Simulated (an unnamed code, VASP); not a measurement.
# W2C in two plane-wave programs, part 2 of 2

Wanted: the spread between two codes on one cell, functional and k mesh. The cell is taken from a series of runs on this material, whose earlier steps may have relaxed, scaled, displaced or heated it; both programs get it as it stands.

VASP 6.6.1 and the unnamed code.

So far: The structure; the unnamed code: zone-centre phonons, PBE.

## Step 3: VASP: zone-centre phonons, PBE

Level of this step: PBE; plane waves and PAW (C, W) (VASP).

The same cell, functional, mesh and smearing now go to VASP, with its own data sets.

Lines of VASP's logs that name or quote its potential files are left out.

INCAR

```
SYSTEM = W2C
PREC = Accurate
ENCUT = 600
EDIFF = 1E-08
NELM = 120
ISMEAR = 1
SIGMA = 0.2
LREAL = .FALSE.
ALGO = Normal
GGA = PE
NBANDS = 14
LASPH = .TRUE.
LORBIT = 11
LWAVE = .FALSE.
LCHARG = .FALSE.
ISIF = 2
LDIPOL = .TRUE.
IDIPOL = 3
DIPOL = 0.5 0.5 0.35
LVHAR = .TRUE.
IBRION = 8
GGA_COMPAT = .FALSE.
NELMDL = -8
KPAR = 2
```

POSCAR

```
W2C
1.0
    2.8739283236      0.0000000000      0.0000000000
   -1.4369641618      2.5386728357      0.0000000000
    0.0000000000      0.0000000000     28.6000000000
C W
1 2
Direct
    0.0000000000      0.0000000000      0.3496503497
    0.3291736626      0.6583473252      0.3950718995
    0.6708263374      0.3416526748      0.3042287999
```

KPOINTS

```
Automatic mesh
0
Gamma
18 18 1
0 0 0
```

Potentials, in the order of the species: C and W (PBE family, release 64).

Command:

```
$ mpirun -np 2 vasp_std
```

Numbers of over 12 decimals in the logs are rounded to 6 here.

Log:

```text
[banner, memory and clock lines left out]
running    2 mpi-ranks, on    1 nodes
 distrk:  each k-point on    1 cores,    2 groups
 distr:  one band on    1 cores,    1 groups

 POSCAR found type information on POSCAR C W
 POSCAR found :  2 types and       3 ions
 LDA part: xc-table for (Slater+PW92), standard interpolation
 POSCAR, INCAR and KPOINTS ok, starting setup
 FFT: planning ... GRIDC
 FFT: planning ... GRID_SOFT
 FFT: planning ... GRID
 WAVECAR not read
 entering main loop
       N       E                     dE             d eps       ncg     rms          rms(c)
DAV:   1     0.106843763100E+03    0.10684E+03   -0.55406E+03  2548   0.913E+02
DAV:   2    -0.228354548343E+02   -0.12968E+03   -0.12262E+03  4530   0.180E+02
DAV:   3    -0.362653506454E+02   -0.13430E+02   -0.12967E+02  3532   0.677E+01
DAV:   4    -0.367486139523E+02   -0.48326E+00   -0.47668E+00  3724   0.150E+01
DAV:   5    -0.367626574795E+02   -0.14044E-01   -0.14012E-01  3648   0.219E+00
DAV:   6    -0.367632437143E+02   -0.58623E-03   -0.58616E-03  3976   0.388E-01
DAV:   7    -0.367632525400E+02   -0.88257E-05   -0.88253E-05  3734   0.403E-02
DAV:   8    -0.367632527676E+02   -0.22764E-06   -0.22788E-06  3994   0.494E-03    0.364E+01
DAV:   9    -0.324209432866E+02    0.43423E+01   -0.19801E+01  3298   0.266E+01    0.129E+01
DAV:  10    -0.321640097100E+02    0.25693E+00   -0.19004E+00  2740   0.992E+00    0.644E+00
DAV:  11    -0.321226691455E+02    0.41341E-01   -0.22356E-01  3514   0.350E+00    0.778E-01
DAV:  12    -0.321140297596E+02    0.86394E-02   -0.33047E-02  3454   0.108E+00    0.253E-01
DAV:  13    -0.321131237295E+02    0.90603E-03   -0.48110E-03  3540   0.480E-01    0.931E-02
DAV:  14    -0.321130420691E+02    0.81660E-04   -0.16931E-04  3738   0.107E-01    0.596E-02
[...]
DAV:  21    -0.321133071358E+02   -0.10887E-04   -0.82117E-07  3358   0.259E-03    0.747E-04
DAV:  22    -0.321133141707E+02   -0.70349E-05   -0.22533E-07  3120   0.114E-03    0.698E-04
DAV:  23    -0.321133173557E+02   -0.31850E-05   -0.91421E-08  2918   0.779E-04    0.172E-04
DAV:  24    -0.321133186590E+02   -0.13032E-05   -0.36350E-08  2966   0.538E-04    0.119E-04
DAV:  25    -0.321133188107E+02   -0.15171E-06   -0.17561E-09  2628   0.167E-04    0.672E-05
DAV:  26    -0.321133189502E+02   -0.13948E-06   -0.22669E-09  2408   0.130E-04    0.194E-05
DAV:  27    -0.321133189991E+02   -0.48960E-07   -0.11249E-09  2324   0.887E-05    0.234E-05
DAV:  28    -0.321133190050E+02   -0.58460E-08   -0.11623E-10  2294   0.371E-05
   1 F= -.32113319E+02 E0= -.32113628E+02  d E =0.926110E-03
 Linear response reoptimize wavefunctions to high precision
DAV:   1    -0.321133190081E+02   -0.31471E-08   -0.51131E-11  2288   0.267E-05
DAV:   2    -0.321133190081E+02    0.15461E-10    0.10584E-11  2138   0.148E-05
 Linear response DOF=           6
 Linear response progress:
  Degree of freedom:   1/  6
       N       E                     dE             d eps       ncg     rms          rms(c)
RMM:   1    -0.119222463566E+00   -0.11922E+00    0.72844E-02  6264   0.204E+00
RMM:   2    -0.117679783097E+00    0.15427E-02   -0.45991E-03  4095   0.532E-01    0.261E-01
RMM:   3    -0.117989468985E+00   -0.30969E-03   -0.83549E-04  4023   0.178E-01    0.140E-01
RMM:   4    -0.119056867101E+00   -0.10674E-02   -0.75036E-04  3926   0.155E-01    0.229E-02
RMM:   5    -0.118893020998E+00    0.16385E-03   -0.36017E-05  4193   0.407E-02    0.221E-03
RMM:   6    -0.118913782100E+00   -0.20761E-04   -0.25109E-06  4556   0.805E-03    0.117E-03
RMM:   7    -0.118899476863E+00    0.14305E-04   -0.14179E-07  4189   0.289E-03    0.435E-04
RMM:   8    -0.118905521315E+00   -0.60445E-05   -0.80787E-09  4301   0.108E-03    0.119E-04
RMM:   9    -0.118904489074E+00    0.10322E-05    0.70114E-09  4528   0.334E-04    0.155E-05
RMM:  10    -0.118904530645E+00   -0.41571E-07    0.42681E-09  4783   0.863E-05    0.701E-06
RMM:  11    -0.118904511349E+00    0.19295E-07    0.10686E-08  4577   0.316E-05    0.297E-06
RMM:  12    -0.118904520335E+00   -0.89853E-08   -0.65664E-09  4770   0.133E-05    0.132E-06
 first order change of Fermi-energy   0.10875E-02
 force on displaced ion       1 direction 1 : -15.329   0.000   0.000
 Linear response progress:
  Degree of freedom:   2/  6
       N       E                     dE             d eps       ncg     rms          rms(c)
RMM:   1    -0.119332759672E+00   -0.11933E+00    0.80329E-02  6272   0.206E+00
RMM:   2    -0.118018676486E+00    0.13141E-02   -0.48900E-03  4100   0.552E-01    0.268E-01
RMM:   3    -0.118300377873E+00   -0.28170E-03   -0.91101E-04  4012   0.185E-01    0.144E-01
RMM:   4    -0.119382361442E+00   -0.10820E-02   -0.82461E-04  3981   0.161E-01    0.303E-02
RMM:   5    -0.119341426766E+00    0.40935E-04   -0.59635E-05  4302   0.436E-02    0.244E-02
RMM:   6    -0.119190279566E+00    0.15115E-03   -0.18143E-05  3956   0.248E-02    0.229E-03
RMM:   7    -0.119204154552E+00   -0.13875E-04   -0.71993E-07  4374   0.515E-03    0.780E-04
RMM:   8    -0.119201129698E+00    0.30249E-05   -0.21283E-08  4428   0.122E-03    0.191E-04
RMM:   9    -0.119201247797E+00   -0.11810E-06    0.65395E-09  4662   0.304E-04    0.885E-05
RMM:  10    -0.119201415100E+00   -0.16730E-06   -0.49505E-08  4607   0.989E-05    0.200E-05
RMM:  11    -0.119201526369E+00   -0.11127E-06   -0.22463E-08  4579   0.394E-05    0.713E-06
[...]
RMM:  14    -0.142187717297E+00    0.96477E-06    0.26919E-08  4693   0.447E-04    0.540E-05
RMM:  15    -0.142186823194E+00    0.89410E-06   -0.11532E-07  4587   0.236E-04    0.178E-05
RMM:  16    -0.142186554585E+00    0.26861E-06   -0.74275E-08  4594   0.127E-04    0.167E-05
RMM:  17    -0.142186572590E+00   -0.18004E-07   -0.46043E-09  4635   0.556E-05    0.716E-06
RMM:  18    -0.142186706662E+00   -0.13407E-06   -0.25394E-09  4430   0.423E-05    0.119E-05
RMM:  19    -0.142186827331E+00   -0.12067E-06   -0.50086E-09  4362   0.233E-05    0.483E-06
RMM:  20    -0.142187066676E+00   -0.23934E-06   -0.12108E-09  4333   0.223E-05    0.227E-06
RMM:  21    -0.142187109362E+00   -0.42687E-07    0.53994E-10  4410   0.104E-05    0.132E-06
RMM:  22    -0.142187145996E+00   -0.36634E-07    0.42218E-10  3972   0.970E-06    0.214E-07
RMM:  23    -0.142187146994E+00   -0.99822E-09   -0.11424E-09  2981   0.702E-06    0.185E-07
 first order change of Fermi-energy  -0.25863E-01
 force on displaced ion       1 direction 3 :   0.000   0.152 -17.889
 Linear response progress:
  Degree of freedom:   4/  6
       N       E                     dE             d eps       ncg     rms          rms(c)
RMM:   1    -0.110591067075E+00   -0.11059E+00   -0.98992E-02  8095   0.195E+00
RMM:   2    -0.108395278445E+00    0.21958E-02   -0.33679E-03  7047   0.368E-01    0.200E-01
RMM:   3    -0.107387266280E+00    0.10080E-02   -0.52663E-04  7381   0.130E-01    0.119E-01
RMM:   4    -0.106823984088E+00    0.56328E-03   -0.58290E-04  7308   0.145E-01    0.185E-02
RMM:   5    -0.106846233683E+00   -0.22250E-04   -0.14110E-05  8191   0.201E-02    0.517E-03
RMM:   6    -0.106846915242E+00   -0.68156E-06   -0.24391E-06  7965   0.710E-03    0.334E-03
RMM:   7    -0.106846894574E+00    0.20667E-07   -0.43037E-07  7656   0.308E-03    0.707E-04
RMM:   8    -0.106844485718E+00    0.24089E-05   -0.42991E-08  8092   0.987E-04    0.140E-04
RMM:   9    -0.106844057162E+00    0.42856E-06   -0.61197E-10  8514   0.266E-04    0.637E-05
RMM:  10    -0.106843931669E+00    0.12549E-06    0.43099E-09  7962   0.116E-04    0.222E-05
RMM:  11    -0.106843953718E+00   -0.22049E-07   -0.13665E-09  8408   0.399E-05    0.807E-06
RMM:  12    -0.106843968555E+00   -0.14837E-07    0.81043E-09  8066   0.218E-05    0.165E-06
RMM:  13    -0.106843974312E+00   -0.57575E-08    0.81581E-09  8509   0.117E-05    0.618E-07
 first order change of Fermi-energy  -0.12138E-02
 force on displaced ion       2 direction 1 :  -6.576   0.021  -0.001
 Linear response progress:
  Degree of freedom:   5/  6
       N       E                     dE             d eps       ncg     rms          rms(c)
RMM:   1    -0.110714714004E+00   -0.11071E+00   -0.98953E-02  4499   0.194E+00
RMM:   2    -0.108547673113E+00    0.21670E-02   -0.34264E-03  3922   0.371E-01    0.202E-01
RMM:   3    -0.107582524662E+00    0.96515E-03   -0.51815E-04  4103   0.129E-01    0.121E-01
RMM:   4    -0.107055435956E+00    0.52709E-03   -0.56635E-04  4032   0.143E-01    0.207E-02
RMM:   5    -0.107084834461E+00   -0.29399E-04   -0.40482E-05  4449   0.308E-02    0.222E-02
RMM:   6    -0.107072771416E+00    0.12063E-04   -0.14158E-05  4292   0.178E-02    0.250E-03
RMM:   7    -0.107074250373E+00   -0.14790E-05   -0.70289E-07  4475   0.401E-03    0.738E-04
RMM:   8    -0.107072340955E+00    0.19094E-05   -0.41132E-08  4480   0.993E-04    0.269E-04
RMM:   9    -0.107071426883E+00    0.91407E-06   -0.11309E-08  4460   0.381E-04    0.910E-05
RMM:  10    -0.107071203137E+00    0.22375E-06   -0.90810E-09  4587   0.149E-04    0.239E-05
RMM:  11    -0.107071230598E+00   -0.27461E-07   -0.12089E-08  4678   0.525E-05    0.117E-05
RMM:  12    -0.107071252228E+00   -0.21630E-07    0.23741E-09  4503   0.336E-05    0.436E-06
RMM:  13    -0.107071262554E+00   -0.10326E-07   -0.12739E-09  4701   0.228E-05    0.256E-06
RMM:  14    -0.107071264948E+00   -0.23942E-08   -0.16631E-09  4329   0.207E-05    0.144E-06
 first order change of Fermi-energy  -0.13225E+00
 force on displaced ion       2 direction 2 :  -0.000  -6.686  -0.032
 Linear response progress:
  Degree of freedom:   6/  6
       N       E                     dE             d eps       ncg     rms          rms(c)
RMM:   1    -0.176246035271E+00   -0.17625E+00    0.18521E-03  6747   0.261E+00
RMM:   2    -0.168927137948E+00    0.73189E-02   -0.12519E-02  4065   0.887E-01    0.665E-01
RMM:   3    -0.233369139185E+00   -0.64442E-01   -0.12741E-01  5350   0.144E+00    0.129E+00
[... 16 lines left out ...]
RMM:  20    -0.148361752551E+00   -0.39063E-06    0.10604E-09  4457   0.233E-05    0.412E-06
RMM:  21    -0.148361956408E+00   -0.20386E-06    0.24979E-10  4544   0.153E-05    0.146E-06
RMM:  22    -0.148362033074E+00   -0.76666E-07    0.16357E-09  4145   0.117E-05    0.166E-06
RMM:  23    -0.148362052659E+00   -0.19584E-07    0.83163E-10  4129   0.841E-06    0.222E-07
RMM:  24    -0.148362045257E+00    0.74019E-08   -0.51890E-10  2865   0.751E-06    0.140E-07
 first order change of Fermi-energy   0.16327E+00
 force on displaced ion       2 direction 3 :  -0.000  -0.019 -15.340
 Linear response finished
```

Parts of OUTCAR (step 3):

```text
ion  position               nearest neighbor table
   1  0.000  0.000  0.350-   3 2.12   2 2.12   3 2.12   3 2.12   2 2.12   2 2.12
   2  0.329  0.658  0.395-   1 2.12   1 2.12   1 2.12   3 3.08   3 3.08   3 3.12
   3  0.671  0.342  0.304-   1 2.12   1 2.12   1 2.12   2 3.08   2 3.08   2 3.12

  LATTYP: Found a base centered orthorhombic cell.
 ALAT       =     2.8739283236
 B/A-ratio  =     1.7666918238
 C/A-ratio  =     9.9515355916

 Subroutine GETGRP returns: Found  4 space group operations
 (whereof  2 operations were pure point group operations)

The static configuration has the point symmetry C_1h.
 The point group associated with its full space group is C_2h.

 Found     91 irreducible k-points:

   k-points           NKPTS =     91   k-points in BZ     NKDIM =     91   number of bands    NBANDS=     14

   dimension x,y,z NGX =    24 NGY =   24 NGZ =  240
   dimension x,y,z NGXF=    48 NGYF=   48 NGZF=  480

   ENCUT  =  600.0 eV  44.10 Ry    6.64 a.u.   5.74  5.83 57.12*2*pi/ulx,y,z

   NELECT =      16.0000    total number of electrons

 k-points in reciprocal lattice and weights: Automatic mesh
   0.00000000  0.00000000  0.00000000       0.003
   0.05555556  0.00000000  0.00000000       0.012
   0.11111111  0.00000000  0.00000000       0.012
   0.16666667  0.00000000  0.00000000       0.012
   0.22222222  0.00000000  0.00000000       0.012
   0.27777778  0.00000000  0.00000000       0.012
   0.33333333  0.00000000  0.00000000       0.012
   0.38888889  0.00000000  0.00000000       0.012
   0.44444444  0.00000000  0.00000000       0.012
[...]
0.11111111  0.44444444  0.00000000       0.006
   0.00000000  0.50000000  0.00000000       0.003

 dipolmoment           0.000000      0.000000     -0.000000 electrons x Angstroem

 average (electrostatic) potential at core
       1 -58.3675       2 -48.7673       3 -48.7673

  Total       -0.4431202     -1.8065875     -0.0919070      0.0000000     -0.0001191      0.0000000
  in kB       -3.4023849    -13.8714188     -0.7056840      0.0000000     -0.0009144      0.0000000
  external PRESSURE =      -5.9931626 kB  Pullay stress =       0.0000000 kB

  energy-cutoff  :      600.00
  volume of cell :      208.66
      direct lattice vectors                 reciprocal lattice vectors
     2.873928324  0.000000000  0.000000000     0.347955790  0.196953303  0.000000000
    -1.436964162  2.538672836  0.000000000     0.000000000  0.393906606  0.000000000
     0.000000000  0.000000000 28.600000000     0.000000000  0.000000000  0.034965035

 POSITION                                       TOTAL-FORCE (eV/Angst)
 -----------------------------------------------------------------------------------
      0.00000      0.00000     10.00000         0.000000      0.000000      0.000000
      0.00000      1.67133     11.29906         0.000000      0.000011     -0.026288
      1.43696      0.86734      8.70094         0.000000     -0.000011      0.026288
 -----------------------------------------------------------------------------------
    total drift:                               -0.000000      0.000001      0.000005

 Eigenvectors and eigenvalues of the dynamical matrix
 ----------------------------------------------------

   1 f  =   19.733085 THz   123.986629 2PiTHz  658.224860 cm-1    81.609445 meV
             X         Y         Z           dx          dy          dz
      0.000000  0.000000 10.000000     0.000000   -0.053457    0.965853
      0.000000  1.671328 11.299056    -0.000000    0.006770   -0.179134
      1.436964  0.867344  8.700944    -0.000000    0.006770   -0.179134

   2 f  =   18.193352 THz   114.312203 2PiTHz  606.864904 cm-1    75.241625 meV
             X         Y         Z           dx          dy          dz
      0.000000  0.000000 10.000000     0.000000   -0.982615   -0.052347
      0.000000  1.671328 11.299056    -0.000000    0.125535    0.010237
      1.436964  0.867344  8.700944    -0.000000    0.125535    0.010237

   3 f  =   17.947305 THz   112.766241 2PiTHz  598.657644 cm-1    74.224055 meV
             X         Y         Z           dx          dy          dz
      0.000000  0.000000 10.000000     0.984063    0.000000    0.000000
      0.000000  1.671328 11.299056    -0.125740   -0.000000   -0.000000
      1.436964  0.867344  8.700944    -0.125740    0.000000   -0.000000

   4 f  =    4.235262 THz    26.610937 2PiTHz  141.273137 cm-1    17.515629 meV
             X         Y         Z           dx          dy          dz
      0.000000  0.000000 10.000000    -0.000000    0.000000   -0.000000
      0.000000  1.671328 11.299056     0.000000    0.010853    0.707023
      1.436964  0.867344  8.700944    -0.000000   -0.010853   -0.707023

   5 f  =    2.703034 THz    16.983664 2PiTHz   90.163513 cm-1    11.178846 meV
             X         Y         Z           dx          dy          dz
      0.000000  0.000000 10.000000    -0.000000    0.000000   -0.000000
      0.000000  1.671328 11.299056    -0.000000   -0.707023    0.010853
      1.436964  0.867344  8.700944     0.000000    0.707023   -0.010853

   6 f  =    2.701476 THz    16.973873 2PiTHz   90.111534 cm-1    11.172401 meV
             X         Y         Z           dx          dy          dz
      0.000000  0.000000 10.000000     0.000000   -0.000000   -0.000000
      0.000000  1.671328 11.299056    -0.707107    0.000000   -0.000000
      1.436964  0.867344  8.700944     0.707107   -0.000000    0.000000

   7 f/i=    0.000563 THz     0.003539 2PiTHz    0.018786 cm-1     0.002329 meV
             X         Y         Z           dx          dy          dz
      0.000000  0.000000 10.000000     0.177823   -0.000000    0.000000
      0.000000  1.671328 11.299056     0.695837   -0.000000    0.000000
      1.436964  0.867344  8.700944     0.695837   -0.000000    0.000000

   8 f/i=    0.001158 THz     0.007276 2PiTHz    0.038628 cm-1     0.004789 meV
             X         Y         Z           dx          dy          dz
      0.000000  0.000000 10.000000    -0.000000   -0.177791    0.000190
      0.000000  1.671328 11.299056    -0.000000   -0.695841    0.000744
      1.436964  0.867344  8.700944    -0.000000   -0.695841    0.000744

   9 f/i=    1.536864 THz     9.656399 2PiTHz   51.264253 cm-1     6.355954 meV
             X         Y         Z           dx          dy          dz
      0.000000  0.000000 10.000000    -0.000000   -0.000899   -0.253746
      0.000000  1.671328 11.299056    -0.000000   -0.000651   -0.683963
      1.436964  0.867344  8.700944    -0.000000   -0.000651   -0.683963

 ELASTIC MODULI CONTR FROM IONIC RELAXATION (kBar)
 Direction    XX          YY          ZZ          XY          YZ          ZX
 --------------------------------------------------------------------------------
 XX        -698.9910   -473.9828   -456.6464      0.0000     65.0487     -0.0000
 YY        -473.9828   -649.4390   -438.4186     -0.0000    -73.1947      0.0000
 ZZ        -456.6464   -438.4186   -348.8720      0.0000     -3.5515     -0.0000
 XY           0.0000     -0.0000      0.0000    -50.8010     -0.0000     65.3681
 YZ          65.0487    -73.1947     -3.5515     -0.0000    -48.0011      0.0000
 ZX          -0.0000      0.0000     -0.0000     65.3681      0.0000    -84.1123
 --------------------------------------------------------------------------------

 vacuum level on the upper side and lower side of the slab         2.453         2.453
```

Energies printed during the response cycles are not total energies of the cell. The data set W keeps the semicore shell frozen, which is cheaper and a little less accurate.

## Step 4: Differences

Known differences besides the potentials themselves: the unnamed code cuts the interaction across the vacuum, VASP repeats the sheet with a dipole correction (LDIPOL); the data sets hold 32 valence electrons in the unnamed code (on its PAW soft_1 files) and 16 in VASP; the cutoff is 420 eV in the unnamed code and 600 eV in VASP. Total energies have different zeros and are not compared.

Both answers:

```tsv
quantity	unnamed code	VASP	difference
frequency 1 of the sorted lists (cm⁻¹)	0.0	-51.3	+51.3
```

That frequency is where the two lists differ most. Here are all the zone-centre modes by rising frequency (cm⁻¹; imaginary ones negative). Three are rigid translations and should lie at zero:

```tsv
program	modes
unnamed code	0.0, 0.0, 0.0, 87.8, 88.2, 138.9, 588.1, 595.4, 703.9
VASP	-51.3, 0.0, 0.0, 90.1, 90.2, 141.3, 598.7, 606.9, 658.2
```

Not compared: the zone-centre modes one by one (VASP has an acoustic mode far from zero). Where the cell holds vacuum, a pressure given here is an average over it and none of the material.

## Step 5: Results

```yaml
difference_in_frequency_1_of_the_sorted_lists_zone_centre_phonons_pbe: 51 cm⁻¹
```

The difference in frequency 1 of the sorted lists is 51 cm⁻¹ (zone-centre phonons, PBE). The data sets hold unlike numbers of valence electrons (32 in the unnamed code and 16 in VASP), so part of the differences may come from the potentials. What causes the difference of the zone-centre phonons, PBE pair stays open here. Such differences can come from data sets, numerical settings and the points named under the comparisons, not from the functional's error against experiment.

## Rerun: the dipole correction in a response run

The input of VASP's phonon run in step 3 combines linear response (IBRION = 8) with the dipole correction (LDIPOL). VASP doesn't warn of that, but in this version the combination can spoil the modes that move atoms along the normal. The modes show it: a free slab can be moved in any direction at no cost, so three of them must be zero, yet only two lie within 10 cm⁻¹ of zero.

The rerun leaves the dipole correction out. Changes to INCAR:

```diff
-LDIPOL = .TRUE.
-IDIPOL = 3
-DIPOL = 0.5 0.5 0.35
-LVHAR = .TRUE.
-KPAR = 2
+KPAR = 8
```

KPAR shares the k points among the ranks. Before and after:

| run | LDIPOL |
| --- | --- |
| first run | on |
| rerun | off |
| finite displacements | on |

The modes in cm⁻¹, with imaginary ones negative and each column sorted, so that a row need not be the same vibration throughout:

| no. | first run | rerun | finite displacements | unnamed code, unchanged |
| --- | --- | --- | --- | --- |
| 1 | -51.3 | -0.1 | 0.0 | 0.0 |
| 2 | 0.0 | 0.0 | 0.0 | 0.0 |
| 3 | 0.0 | 0.0 | 0.0 | 0.0 |
| 4 | 90.1 | 90.1 | 90.2 | 87.8 |
| 5 | 90.2 | 90.2 | 90.2 | 88.2 |
| 6 | 141.3 | 141.3 | 141.4 | 138.9 |
| 7 | 598.7 | 598.7 | 598.6 | 588.1 |
| 8 | 606.9 | 607.0 | 606.9 | 595.4 |
| 9 | 658.2 | 717.4 | 717.3 | 703.9 |

Finite displacements (IBRION = 6) are an independent check, and do work with the dipole correction. Row by row, the rerun and that check differ by at most 0.1 cm⁻¹. The first run was on 2 MPI ranks of Intel Xeon Platinum 8375C at 2.90GHz (Ice Lake), shared host. The new runs used another build of VASP 6.6.1, on 8 MPI ranks of AMD EPYC (Zen 4) in a virtual machine, shared host.

Row by row, the first run and the rerun differ most at no. 1 (-51.3 against -0.1 cm⁻¹) and no. 9 (658.2 against 717.4 cm⁻¹). Row by row, the rerun and the unnamed code differ by at most 13.5 cm⁻¹. The new values replace the first ones. The other numbers above are still those of the first settings.

[Lines on the potential files, build, host, timing and source positions are cut from VASP's logs without a mark.]

[Logs are printed without paths, hosts, clocks, repeated set-up lines and the standing remarks that a program may print on its own settings, such as how far it seeks lower states.]

[Hosts, paths, dates, database ids (printed as entryN), source tags and the programs' standing remarks are cut or masked in the printed files.]

[VASP runs that did not converge can be left out without a line of their own.]
